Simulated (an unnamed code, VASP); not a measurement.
# Cross-check of Mo2N between VASP and the unnamed code, part 2 of 2

Aim: how closely do two programs agree when they are given the same cell, functional and k mesh? The cell is taken from a series of runs on this material, whose earlier steps may have relaxed, scaled, displaced or heated it; both programs get it as it stands.

VASP 6.6.1 and the unnamed code.

So far: Starting point; the unnamed code: zone-centre phonons, PBE.

## (3) VASP: zone-centre phonons, PBE

Level of this step: PBE, no spin polarisation; plane waves and PAW (N, Mo_sv) (VASP).

The same cell, functional, mesh and smearing now go to VASP, with its own data sets.

Lines of VASP's logs that name or quote its potential files are left out.

INCAR reads:

```
SYSTEM = Mo2N
PREC = Accurate
ENCUT = 600
EDIFF = 1E-08
NELM = 120
ISMEAR = 1
SIGMA = 0.2
LREAL = .FALSE.
ALGO = Normal
GGA = PE
NBANDS = 22
LASPH = .TRUE.
LORBIT = 11
LWAVE = .FALSE.
LCHARG = .FALSE.
ISIF = 2
LDIPOL = .TRUE.
IDIPOL = 3
DIPOL = 0.5 0.5 0.35
LVHAR = .TRUE.
IBRION = 8
GGA_COMPAT = .FALSE.
NELMDL = -8
KPAR = 2
```

POSCAR reads:

```
Mo2N
1.0
    2.8571683511      0.0000000000      0.0000000000
   -1.4285841755      2.4743803749      0.0000000000
    0.0000000000      0.0000000000     28.6000000000
N Mo
1 2
Direct
    0.0000000000      0.0000000000      0.3496503497
    0.3333333333      0.6666666667      0.3960984747
    0.6666666667      0.3333333333      0.3032022246
```

KPOINTS reads:

```
Automatic mesh
0
Gamma
18 18 1
0 0 0
```

PAW data sets: N and Mo_sv (PBE family, release 64).

Run with:

```console
$ mpirun -np 2 vasp_std
```

Numbers of over 12 decimals in the logs are rounded to 6 here.

Output:

```text
[banner, memory and clock lines left out]
running    2 mpi-ranks, on    1 nodes
 distrk:  each k-point on    1 cores,    2 groups
 distr:  one band on    1 cores,    1 groups

 POSCAR found type information on POSCAR N Mo
 POSCAR found :  2 types and       3 ions
 LDA part: xc-table for (Slater+PW92), standard interpolation
 POSCAR, INCAR and KPOINTS ok, starting setup
 FFT: planning ... GRIDC
 FFT: planning ... GRID_SOFT
 FFT: planning ... GRID
 WAVECAR not read
 entering main loop
       N       E                     dE             d eps       ncg     rms          rms(c)
DAV:   1     0.311959164339E+03    0.31196E+03   -0.19633E+04  2164   0.133E+03
DAV:   2    -0.114673795228E+02   -0.32343E+03   -0.31265E+03  2012   0.358E+02
DAV:   3    -0.310471613664E+02   -0.19580E+02   -0.18548E+02  2084   0.779E+01
DAV:   4    -0.318311706383E+02   -0.78401E+00   -0.76299E+00  2074   0.138E+01
DAV:   5    -0.318590334109E+02   -0.27863E-01   -0.27824E-01  2062   0.212E+00
DAV:   6    -0.318599364902E+02   -0.90308E-03   -0.90293E-03  2140   0.316E-01
DAV:   7    -0.318599482328E+02   -0.11743E-04   -0.11742E-04  2102   0.351E-02
DAV:   8    -0.318599485198E+02   -0.28701E-06   -0.28697E-06  2118   0.541E-03    0.294E+01
DAV:   9    -0.285291900953E+02    0.33308E+01   -0.23131E+01  1914   0.327E+01    0.845E+00
DAV:  10    -0.281647071567E+02    0.36448E+00   -0.35174E+00  1894   0.117E+01    0.667E+00
DAV:  11    -0.280234952080E+02    0.14121E+00   -0.69000E-01  1844   0.623E+00    0.513E-01
DAV:  12    -0.280214120212E+02    0.20832E-02   -0.35687E-02  1866   0.152E+00    0.245E-01
DAV:  13    -0.280207655909E+02    0.64643E-03   -0.17810E-03  2162   0.338E-01    0.838E-02
DAV:  14    -0.280205251846E+02    0.24041E-03   -0.27442E-04  1952   0.108E-01    0.361E-02
[...]
DAV:  22    -0.280207049586E+02   -0.11807E-04   -0.43245E-07  1472   0.146E-03    0.384E-04
DAV:  23    -0.280207101441E+02   -0.51855E-05   -0.26453E-07  1502   0.138E-03    0.325E-04
DAV:  24    -0.280207119027E+02   -0.17586E-05   -0.62384E-08  1426   0.807E-04    0.646E-05
DAV:  25    -0.280207123429E+02   -0.44022E-06   -0.93320E-09  1186   0.296E-04    0.506E-05
DAV:  26    -0.280207124651E+02   -0.12216E-06   -0.23029E-09  1126   0.149E-04    0.281E-05
DAV:  27    -0.280207125003E+02   -0.35287E-07   -0.38252E-10  1072   0.880E-05    0.110E-05
DAV:  28    -0.280207125107E+02   -0.10337E-07    0.32044E-11  1006   0.531E-05    0.319E-06
DAV:  29    -0.280207125132E+02   -0.24920E-08    0.20015E-10   934   0.276E-05
   1 F= -.28020713E+02 E0= -.28019710E+02  d E =-.300882E-02
 Linear response reoptimize wavefunctions to high precision
DAV:   1    -0.280207125139E+02   -0.75397E-09    0.25856E-10  1006   0.124E-05
DAV:   2    -0.280207125139E+02   -0.14552E-10    0.27041E-10   856   0.511E-06
 Linear response DOF=           4
 Linear response progress:
  Degree of freedom:   1/  4
       N       E                     dE             d eps       ncg     rms          rms(c)
RMM:   1    -0.239428073567E+00   -0.23943E+00    0.52427E-02  8544   0.238E+00
RMM:   2    -0.225934352494E+00    0.13494E-01   -0.20519E-02  6321   0.604E-01    0.285E-01
RMM:   3    -0.227162066345E+00   -0.12277E-02   -0.34655E-03  6786   0.211E-01    0.151E-01
RMM:   4    -0.228756533459E+00   -0.15945E-02   -0.74131E-04  6588   0.134E-01    0.275E-02
RMM:   5    -0.228789086678E+00   -0.32553E-04   -0.64363E-05  7649   0.354E-02    0.644E-03
RMM:   6    -0.228739116428E+00    0.49970E-04   -0.59337E-06  7469   0.864E-03    0.223E-03
RMM:   7    -0.228734820829E+00    0.42956E-05   -0.45859E-07  7193   0.291E-03    0.677E-04
RMM:   8    -0.228739025466E+00   -0.42046E-05   -0.10997E-07  8014   0.113E-03    0.298E-04
RMM:   9    -0.228742849928E+00   -0.38245E-05   -0.18672E-08  7503   0.466E-04    0.748E-05
RMM:  10    -0.228741850001E+00    0.99993E-06   -0.13339E-08  7902   0.162E-04    0.188E-05
RMM:  11    -0.228741824556E+00    0.25444E-07   -0.99257E-09  8067   0.565E-05    0.712E-06
RMM:  12    -0.228741794748E+00    0.29808E-07    0.11085E-08  7512   0.211E-05    0.327E-06
RMM:  13    -0.228741785064E+00    0.96841E-08    0.32525E-09  7256   0.963E-06    0.123E-06
 first order change of Fermi-energy  -0.94837E-03
 force on displaced ion       1 direction 1 :  -1.828   0.000   0.000
 Linear response progress:
  Degree of freedom:   2/  4
       N       E                     dE             d eps       ncg     rms          rms(c)
RMM:   1    -0.325181920292E+00   -0.32518E+00   -0.16251E-01  4691   0.332E+00
RMM:   2    -0.289781681524E+00    0.35400E-01   -0.40303E-02  2478   0.110E+00    0.994E-01
RMM:   3    -0.637477790209E+00   -0.34770E+00   -0.55711E-01  3463   0.217E+00    0.331E+00
[... 9 lines left out ...]
RMM:  13    -0.265718292242E+00    0.42540E-05   -0.10854E-06  2917   0.106E-03    0.216E-04
RMM:  14    -0.265716090197E+00    0.22020E-05   -0.46644E-07  2981   0.363E-04    0.108E-04
RMM:  15    -0.265714675736E+00    0.14145E-05   -0.20008E-07  2922   0.385E-04    0.536E-05
RMM:  16    -0.265713911383E+00    0.76435E-06   -0.81437E-08  2891   0.167E-04    0.216E-05
RMM:  17    -0.265713758939E+00    0.15244E-06   -0.96321E-08  2898   0.130E-04    0.145E-05
RMM:  18    -0.265713729729E+00    0.29210E-07   -0.63741E-08  2897   0.684E-05    0.105E-05
RMM:  19    -0.265713888262E+00   -0.15853E-06   -0.11571E-08  2952   0.312E-05    0.108E-05
RMM:  20    -0.265714218948E+00   -0.33069E-06   -0.69112E-09  2907   0.625E-05    0.106E-05
RMM:  21    -0.265714413577E+00   -0.19463E-06   -0.27961E-09  2709   0.267E-05    0.471E-06
RMM:  22    -0.265714523283E+00   -0.10971E-06    0.49413E-09  2436   0.164E-05    0.832E-07
RMM:  23    -0.265714545774E+00   -0.22491E-07    0.42560E-09  2441   0.620E-06    0.393E-07
RMM:  24    -0.265714551170E+00   -0.53957E-08    0.27736E-09  2332   0.259E-06    0.249E-07
 first order change of Fermi-energy  -0.34125E-01
 force on displaced ion       1 direction 3 :   0.000  -0.000   4.172
 Linear response progress:
  Degree of freedom:   3/  4
       N       E                     dE             d eps       ncg     rms          rms(c)
RMM:   1    -0.739784419330E+00   -0.73978E+00    0.37493E+00  7602   0.207E+01
RMM:   2    -0.539021705324E+00    0.20076E+00   -0.30238E-01 10428   0.386E+00    0.208E-01
RMM:   3    -0.537396610294E+00    0.16251E-02   -0.10928E-02 14325   0.617E-01    0.118E-01
RMM:   4    -0.535800653682E+00    0.15960E-02   -0.18838E-03 15454   0.230E-01    0.405E-02
RMM:   5    -0.535630657680E+00    0.17000E-03   -0.35257E-04 16401   0.793E-02    0.192E-02
RMM:   6    -0.535662703311E+00   -0.32046E-04   -0.28282E-04 15029   0.374E-02    0.130E-02
RMM:   7    -0.535765072781E+00   -0.10237E-03   -0.38564E-04 14333   0.228E-02    0.325E-03
RMM:   8    -0.535877489299E+00   -0.11242E-03   -0.27497E-04 14399   0.146E-02    0.142E-03
RMM:   9    -0.535864057712E+00    0.13432E-04   -0.14397E-04 14756   0.693E-03    0.267E-04
RMM:  10    -0.535863794373E+00    0.26334E-06   -0.98149E-05 16664   0.376E-03    0.162E-04
RMM:  11    -0.535864262923E+00   -0.46855E-06   -0.63410E-05 15706   0.231E-03    0.108E-04
RMM:  12    -0.535864953679E+00   -0.69076E-06   -0.41265E-05 15788   0.153E-03    0.790E-05
RMM:  13    -0.535866420901E+00   -0.14672E-05   -0.25600E-05 15610   0.104E-03    0.571E-05
RMM:  14    -0.535866962857E+00   -0.54196E-06   -0.16312E-05 16728   0.669E-04    0.605E-05
[...]
RMM:  26    -0.535870398933E+00   -0.19156E-06    0.57922E-08 16321   0.276E-05    0.872E-05
RMM:  27    -0.535870290055E+00    0.10888E-06    0.90413E-08 13468   0.146E-05    0.803E-05
RMM:  28    -0.535869743209E+00    0.54685E-06    0.45469E-09 20382   0.521E-05    0.430E-05
RMM:  29    -0.535869370360E+00    0.37285E-06   -0.15505E-07 19185   0.383E-05    0.176E-05
RMM:  30    -0.535869201058E+00    0.16930E-06   -0.21548E-07 17406   0.210E-05    0.597E-06
RMM:  31    -0.535869164472E+00    0.36586E-07   -0.19520E-07 16603   0.985E-06    0.313E-06
RMM:  32    -0.535869161917E+00    0.25550E-08   -0.12580E-07 14410   0.504E-06    0.258E-06
RMM:  33    -0.535869155915E+00    0.60018E-08   -0.75114E-08 12790   0.394E-06    0.139E-06
 first order change of Fermi-energy   0.15543E-03
 force on displaced ion       2 direction 1 :  -3.124   0.002   0.002
 Linear response progress:
  Degree of freedom:   4/  4
       N       E                     dE             d eps       ncg     rms          rms(c)
RMM:   1    -0.116637569651E+01   -0.11664E+01    0.37491E+00  2114   0.205E+01
RMM:   2    -0.978298777653E+00    0.18808E+00   -0.55070E-01  2381   0.408E+00    0.209E+00
RMM:   3    -0.345646287602E+01   -0.24782E+01   -0.23690E+00  3209   0.592E+00    0.920E+00
RMM:   4    -0.779369002330E+00    0.26771E+01   -0.12000E+00  3356   0.458E+00    0.633E-01
RMM:   5    -0.771259582031E+00    0.81094E-02   -0.62934E-02  3223   0.107E+00    0.193E-01
RMM:   6    -0.772148718952E+00   -0.88914E-03   -0.93163E-03  3443   0.388E-01    0.620E-02
RMM:   7    -0.772586818919E+00   -0.43810E-03   -0.21342E-03  3517   0.150E-01    0.345E-02
RMM:   8    -0.772693338331E+00   -0.10652E-03   -0.74695E-04  3358   0.727E-02    0.143E-02
RMM:   9    -0.772754654199E+00   -0.61316E-04   -0.10980E-04  3248   0.357E-02    0.808E-03
RMM:  10    -0.772877293685E+00   -0.12264E-03   -0.87583E-06  3073   0.217E-02    0.469E-03
RMM:  11    -0.772915872498E+00   -0.38579E-04    0.48390E-05  3345   0.125E-02    0.166E-03
RMM:  12    -0.772952550540E+00   -0.36678E-04    0.36527E-05  3053   0.881E-03    0.109E-03
RMM:  13    -0.772960229286E+00   -0.76787E-05    0.38234E-05  3283   0.480E-03    0.565E-04
RMM:  14    -0.772948425246E+00    0.11804E-04    0.25852E-05  3253   0.322E-03    0.631E-04
[...]
RMM:  23    -0.772919489775E+00   -0.66192E-06    0.62365E-07  3172   0.777E-05    0.102E-05
RMM:  24    -0.772920013082E+00   -0.52331E-06    0.39186E-07  3024   0.618E-05    0.318E-06
RMM:  25    -0.772920092093E+00   -0.79011E-07    0.29397E-07  3086   0.356E-05    0.225E-06
RMM:  26    -0.772920091006E+00    0.10868E-08    0.18473E-07  3140   0.214E-05    0.238E-06
RMM:  27    -0.772920058920E+00    0.32086E-07    0.11961E-07  3287   0.153E-05    0.125E-06
RMM:  28    -0.772920009102E+00    0.49817E-07    0.75542E-08  3253   0.131E-05    0.669E-07
RMM:  29    -0.772920021006E+00   -0.11903E-07    0.50749E-08  2667   0.770E-06    0.135E-07
RMM:  30    -0.772920019428E+00    0.15780E-08    0.33455E-08  1333   0.542E-06    0.304E-07
 first order change of Fermi-energy  -0.29424E+00
 force on displaced ion       2 direction 3 :   0.000  -0.000 -42.249
 Linear response finished
```

From OUTCAR (step 3):

```text
ion  position               nearest neighbor table
   1  0.000  0.000  0.350-   2 2.12   2 2.12   2 2.12   3 2.12   3 2.12   3 2.12
   2  0.333  0.667  0.396-   1 2.12   1 2.12   1 2.12   3 3.13   3 3.13   3 3.13
   3  0.667  0.333  0.303-   1 2.12   1 2.12   1 2.12   2 3.13   2 3.13   2 3.13

  LATTYP: Found a hexagonal cell.
 ALAT       =     2.8571683511
 C/A-ratio  =    10.0099106827

 Subroutine GETGRP returns: Found 12 space group operations
 (whereof  6 operations were pure point group operations)

The static configuration has the point symmetry C_3v.
 The point group associated with its full space group is D_3d.

 Found     37 irreducible k-points:

   k-points           NKPTS =     37   k-points in BZ     NKDIM =     37   number of bands    NBANDS=     22

   dimension x,y,z NGX =    24 NGY =   24 NGZ =  240
   dimension x,y,z NGXF=    48 NGYF=   48 NGZF=  480

   ENCUT  =  600.0 eV  44.10 Ry    6.64 a.u.   5.71  5.71 57.12*2*pi/ulx,y,z

   NELECT =      33.0000    total number of electrons

 k-points in reciprocal lattice and weights: Automatic mesh
   0.00000000  0.00000000  0.00000000       0.003
   0.05555556 -0.00000000  0.00000000       0.019
   0.11111111 -0.00000000  0.00000000       0.019
   0.16666667  0.00000000  0.00000000       0.019
   0.22222222  0.00000000  0.00000000       0.019
   0.27777778  0.00000000  0.00000000       0.019
   0.33333333  0.00000000  0.00000000       0.019
   0.38888889  0.00000000  0.00000000       0.019
   0.44444444  0.00000000  0.00000000       0.019
[...]
0.33333333  0.27777778  0.00000000       0.037
   0.33333333  0.33333333  0.00000000       0.006

 dipolmoment           0.000000      0.000000      0.000000 electrons x Angstroem

 average (electrostatic) potential at core
       1 -72.5916       2 -84.0064       3 -84.0064

  Total       -0.8545026     -0.8545026      0.0578467     -0.0000000     -0.0000000     -0.0000000
  in kB       -6.7710439     -6.7710439      0.4583746     -0.0000000     -0.0000000     -0.0000000
  external PRESSURE =      -4.3612377 kB  Pullay stress =       0.0000000 kB

  energy-cutoff  :      600.00
  volume of cell :      202.19
      direct lattice vectors                 reciprocal lattice vectors
     2.857168351  0.000000000  0.000000000     0.349996877  0.202070791  0.000000000
    -1.428584175  2.474380375  0.000000000     0.000000000  0.404141582  0.000000000
     0.000000000  0.000000000 28.600000000     0.000000000  0.000000000  0.034965035

 POSITION                                       TOTAL-FORCE (eV/Angst)
 -----------------------------------------------------------------------------------
      0.00000      0.00000     10.00000        -0.000000     -0.000000      0.000000
     -0.00000      1.64959     11.32842        -0.000000      0.000000      0.045172
      1.42858      0.82479      8.67158         0.000000     -0.000000     -0.045172
 -----------------------------------------------------------------------------------
    total drift:                               -0.000000     -0.000000      0.000009

 Eigenvectors and eigenvalues of the dynamical matrix
 ----------------------------------------------------

   1 f  =   20.179592 THz   126.792117 2PiTHz  673.118738 cm-1    83.456049 meV
             X         Y         Z           dx          dy          dz
      0.000000  0.000000 10.000000     0.000000    0.000000   -0.564514
     -0.000000  1.649587 11.328416     0.000000    0.000000    0.583663
      1.428584  0.824793  8.671584    -0.000000   -0.000000    0.583663

   2 f  =    5.850022 THz    36.756772 2PiTHz  195.135730 cm-1    24.193736 meV
             X         Y         Z           dx          dy          dz
      0.000000  0.000000 10.000000    -0.874134   -0.410495    0.000000
     -0.000000  1.649587 11.328416     0.166146    0.078023    0.000000
      1.428584  0.824793  8.671584     0.166146    0.078023   -0.000000

   3 f  =    5.850022 THz    36.756772 2PiTHz  195.135730 cm-1    24.193736 meV
             X         Y         Z           dx          dy          dz
      0.000000  0.000000 10.000000     0.410495   -0.874134    0.000000
     -0.000000  1.649587 11.328416    -0.078023    0.166146   -0.000000
      1.428584  0.824793  8.671584    -0.078023    0.166146    0.000000

   4 f  =    5.706977 THz    35.857993 2PiTHz  190.364257 cm-1    23.602149 meV
             X         Y         Z           dx          dy          dz
      0.000000  0.000000 10.000000     0.000000    0.000000    0.000000
     -0.000000  1.649587 11.328416     0.000000    0.000000    0.707107
      1.428584  0.824793  8.671584    -0.000000   -0.000000   -0.707107

   5 f  =    3.689548 THz    23.182112 2PiTHz  123.070062 cm-1    15.258736 meV
             X         Y         Z           dx          dy          dz
      0.000000  0.000000 10.000000    -0.000000   -0.000000    0.000000
     -0.000000  1.649587 11.328416    -0.640047   -0.300565    0.000000
      1.428584  0.824793  8.671584     0.640047    0.300565   -0.000000

   6 f  =    3.689548 THz    23.182112 2PiTHz  123.070062 cm-1    15.258736 meV
             X         Y         Z           dx          dy          dz
      0.000000  0.000000 10.000000     0.000000    0.000000   -0.000000
     -0.000000  1.649587 11.328416    -0.300565    0.640047    0.000000
      1.428584  0.824793  8.671584     0.300565   -0.640047   -0.000000

   7 f/i=    0.007235 THz     0.045457 2PiTHz    0.241326 cm-1     0.029921 meV
             X         Y         Z           dx          dy          dz
      0.000000  0.000000 10.000000    -0.133206    0.222801   -0.000000
     -0.000000  1.649587 11.328416    -0.350415    0.586104   -0.000000
      1.428584  0.824793  8.671584    -0.350415    0.586104    0.000000

   8 f/i=    0.007235 THz     0.045457 2PiTHz    0.241326 cm-1     0.029921 meV
             X         Y         Z           dx          dy          dz
      0.000000  0.000000 10.000000     0.222801    0.133206    0.000000
     -0.000000  1.649587 11.328416     0.586104    0.350415    0.000000
      1.428584  0.824793  8.671584     0.586104    0.350415   -0.000000

   9 f/i=   17.244269 THz   108.348936 2PiTHz  575.206889 cm-1    71.316533 meV
             X         Y         Z           dx          dy          dz
      0.000000  0.000000 10.000000     0.000000    0.000000    0.825424
     -0.000000  1.649587 11.328416     0.000000    0.000000    0.399172
      1.428584  0.824793  8.671584     0.000000    0.000000    0.399172

 ELASTIC MODULI CONTR FROM IONIC RELAXATION (kBar)
 Direction    XX          YY          ZZ          XY          YZ          ZX
 --------------------------------------------------------------------------------
 XX        -359.3489   -276.9015   -304.2315     -0.0000     47.5087      0.0000
 YY        -276.9015   -359.3489   -304.2315     -0.0000    -47.5087     -0.0000
 ZZ        -304.2315   -304.2315   -290.9445     -0.0000      0.0000     -0.0000
 XY          -0.0000     -0.0000     -0.0000    -41.2237     -0.0000     64.3701
 YZ          47.5087    -47.5087      0.0000     -0.0000    -54.7519     -0.0000
 ZX           0.0000     -0.0000     -0.0000     64.3701     -0.0000   -100.5129
 --------------------------------------------------------------------------------

 vacuum level on the upper side and lower side of the slab         3.252         3.252
```

This run has no spin polarisation, so a moment on Mo, if there is one, isn't seen. Its electron count is odd, so without a moment it is a metal by construction. Energies printed during the response cycles are not total energies of the cell.

## (4) Side by side

Known differences besides the potentials themselves: the unnamed code cuts the interaction across the vacuum, VASP repeats the sheet with a dipole correction (LDIPOL); the cutoff is 420 eV in the unnamed code and 600 eV in VASP. Total energies have different zeros and are not compared.

Compared:

```csv
quantity,unnamed code,VASP,difference
frequency 1 of the sorted lists (cm⁻¹),0.0,-575.2,+575.2
```

That frequency is where the two lists differ most. Here are all the zone-centre modes by rising frequency (cm⁻¹; imaginary ones negative). Three are rigid translations and should lie at zero:

```csv
program,modes
unnamed code,"0.0, 0.0, 0.0, 123.0, 123.0, 189.6, 193.7, 193.7, 614.3"
VASP,"-575.2, -0.2, -0.2, 123.1, 123.1, 190.4, 195.1, 195.1, 673.1"
```

Not compared: the zone-centre modes one by one (VASP has an acoustic mode far from zero). Where the cell holds vacuum, a pressure given here is an average over it and none of the material.

## (5) Summary of results

```yaml
difference_in_frequency_1_of_the_sorted_lists_zone_centre_phonons_pbe: 575 cm⁻¹
```

The difference in frequency 1 of the sorted lists is 575 cm⁻¹ (zone-centre phonons, PBE). What causes the difference of the zone-centre phonons, PBE pair stays open here. Such differences can come from data sets, numerical settings and the points named under the comparisons, not from the functional's error against experiment.

## Rerun: the dipole correction in a response run

The input of VASP's phonon run in step 3 combines linear response (IBRION = 8) with the dipole correction (LDIPOL). VASP doesn't warn of that, but in this version the combination can spoil the modes that move atoms along the normal. The modes show it: a free slab can be moved in any direction at no cost, so three of them must be zero, yet only two lie within 10 cm⁻¹ of zero.

The rerun leaves the dipole correction out. Changes to INCAR:

```diff
-LDIPOL = .TRUE.
-IDIPOL = 3
-DIPOL = 0.5 0.5 0.35
-LVHAR = .TRUE.
-KPAR = 2
+KPAR = 8
```

KPAR shares the k points among the ranks. Before and after:

| run | LDIPOL |
| --- | --- |
| first run | on |
| rerun | off |
| finite displacements | on |

The modes in cm⁻¹, with imaginary ones negative and each column sorted, so that a row need not be the same vibration throughout:

| no. | first run | rerun | finite displacements | unnamed code, unchanged |
| --- | --- | --- | --- | --- |
| 1 | -575.2 | -0.2 | -0.3 | 0.0 |
| 2 | -0.2 | -0.2 | -0.3 | 0.0 |
| 3 | -0.2 | -0.1 | 0.0 | 0.0 |
| 4 | 123.1 | 123.1 | 122.9 | 123.0 |
| 5 | 123.1 | 123.1 | 122.9 | 123.0 |
| 6 | 190.4 | 190.4 | 190.5 | 189.6 |
| 7 | 195.1 | 195.1 | 193.1 | 193.7 |
| 8 | 195.1 | 195.1 | 193.1 | 193.7 |
| 9 | 673.1 | 615.5 | 615.5 | 614.3 |

Finite displacements (IBRION = 6) are an independent check, and do work with the dipole correction. Row by row, the rerun and that check differ by at most 2.1 cm⁻¹. Differences are taken before rounding. The first run was on 2 MPI ranks of AMD EPYC 9R45 (Zen 5), shared host. The new runs used another build of VASP 6.6.1, on 8 MPI ranks of AMD EPYC (Zen 4) in a virtual machine, shared host.

Row by row, the first run and the rerun differ most at no. 1 (-575.2 against -0.2 cm⁻¹) and no. 9 (673.1 against 615.5 cm⁻¹). Row by row, the rerun and the unnamed code differ by at most 1.5 cm⁻¹. The new values replace the first ones. The other numbers above are still those of the first settings.

[Lines on the potential files, build, host, timing and source positions are cut from VASP's logs without a mark.]

[Logs are printed without paths, hosts, clocks, repeated set-up lines and the standing remarks that a program may print on its own settings, such as how far it seeks lower states.]

[Hosts, paths, dates, database ids (printed as entryN), source tags and the programs' standing remarks are cut or masked in the printed files.]

[VASP runs that did not converge can be left out without a line of their own.]
